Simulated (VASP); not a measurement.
Runs of VASP 6.6.1 on Ce. The structure is that of space group Fm-3m (No. 225), or close to it. The cells are those of the table. 

```tsv
spin	cell	smearing	gap on the mesh (eV)	pressure (GPa)
collinear, ferromagnetic start	a = 3.302 Å, angles 60.0°, 1 atom	gaussian 0.6 eV	none	1.9
off	a = 3.308 Å, angles 60.0°, 1 atom	methfessel-paxton 0.03 eV	none	-0.7
off	a = 3.308 Å, angles 60.0°, 1 atom	gaussian 1 eV	none	5.5
off	a = 3.308 Å, angles 60.0°, 1 atom	gaussian 0.01 eV	none	-0.7
off	a = 3.308 Å, angles 60.0°, 1 atom	gaussian 0.3 eV	none	(b)
off	a = 3.308 Å, angles 60.0°, 1 atom	gaussian 0.03 eV	none	-0.7
off	a = 3.308 Å, angles 60.0°, 1 atom	methfessel-paxton 0.01 eV	none	-0.7
off	a = 3.308 Å, angles 60.0°, 1 atom	methfessel-paxton 0.2 eV	none	-0.8
off	a = 3.308 Å, angles 60.0°, 1 atom	gaussian 0.2 eV	none	-0.6
off	a = 3.308 Å, angles 60.0°, 1 atom	gaussian 0.6 eV	none	1.7
off	a = 3.308 Å, angles 60.0°, 1 atom	fermi-dirac 1 eV	none	(a)
off	a = 3.308 Å, angles 60.0°, 1 atom	methfessel-paxton 0.1 eV	none	-0.8
```

Alike in all rows: task single point; level r2SCAN; potentials or basis VASP PAW PBE potentials, release 64 (Ce); k mesh 12 × 12 × 12; cutoff (eV) 520.

Task: Fill in the values left out.

Result: (a) 16.3; (b) -0.3.

Caveats: the PAW data sets were made with another functional, which shifts forces and pressure a little; spin-orbit coupling is left out, which moves the levels of the heavy elements; semilocal functionals describe open f shells poorly, which spoils levels, moments and volumes; so wide a smearing shifts energies and pressures (at least some runs); the highest band isn't always empty, so the run may have too few bands (at least some runs); the cell stands under pressure (at least some runs); the magnetic or orbital state may not be the lowest (at least some runs).

A k mesh can miss the band edges, and the runs leave out spin-orbit coupling on Ce.

A gap of «none» marks levels without a gap at the run's occupations.

Timing: 12 timed runs behind this (r2SCAN single point) took 90 s to 4.9 min of wall time each (median 98 s), on one MPI rank of AMD EPYC 7R13 (Zen 3) or Intel Xeon Platinum 8488C (Sapphire Rapids). Launch command: `mpirun -np 1 vasp_std > vasp.out`. The hosts were shared, so the times are rough.

A second look at the settings:

The output of one of the VASP runs behind these results (Ce, r2SCAN, 12×12×12 mesh) holds a warning:

```
Your highest band is occupied at some k-points! Unless you are
performing a calculation for an insulator or semiconductor, without
unoccupied bands, you have included TOO FEW BANDS!! Please increase
the parameter NBANDS in file INCAR to ensure that the highest band
is unoccupied at all k-points. It is always recommended to include
a few unoccupied bands to accelerate the convergence of
molecular-dynamics runs (even for insulators or semiconductors),
since the presence of unoccupied bands improves wavefunction
prediction and helps to suppress 'band-crossings'.
```

With 12 bands the highest one wasn't always empty. A run without an empty band can't tell whether further states should be occupied, and if they should, its results are off.

So the calculation was run again with this line in the INCAR, all else as before:

```
NBANDS = 18
```

The warning no longer appears.

|  | first run | second run |
| --- | --- | --- |
| energy per atom, σ → 0 (eV) | -31.5036 | -31.4381 |
| pressure (GPa) | 16.34 | 18.81 |

With the change the energy per atom rises by 0.0655 eV and the pressure rises by 2.47 GPa. As far as this setting goes, the second run's values are the better ones. The other settings and the input cell are as before, and weren't tested.

Both runs used VASP 6.6.1, the later one in a build with local bug fixes that don't change this comparison. The second took 120 s on one core of an Intel Xeon Platinum 8259CL, on a shared host.
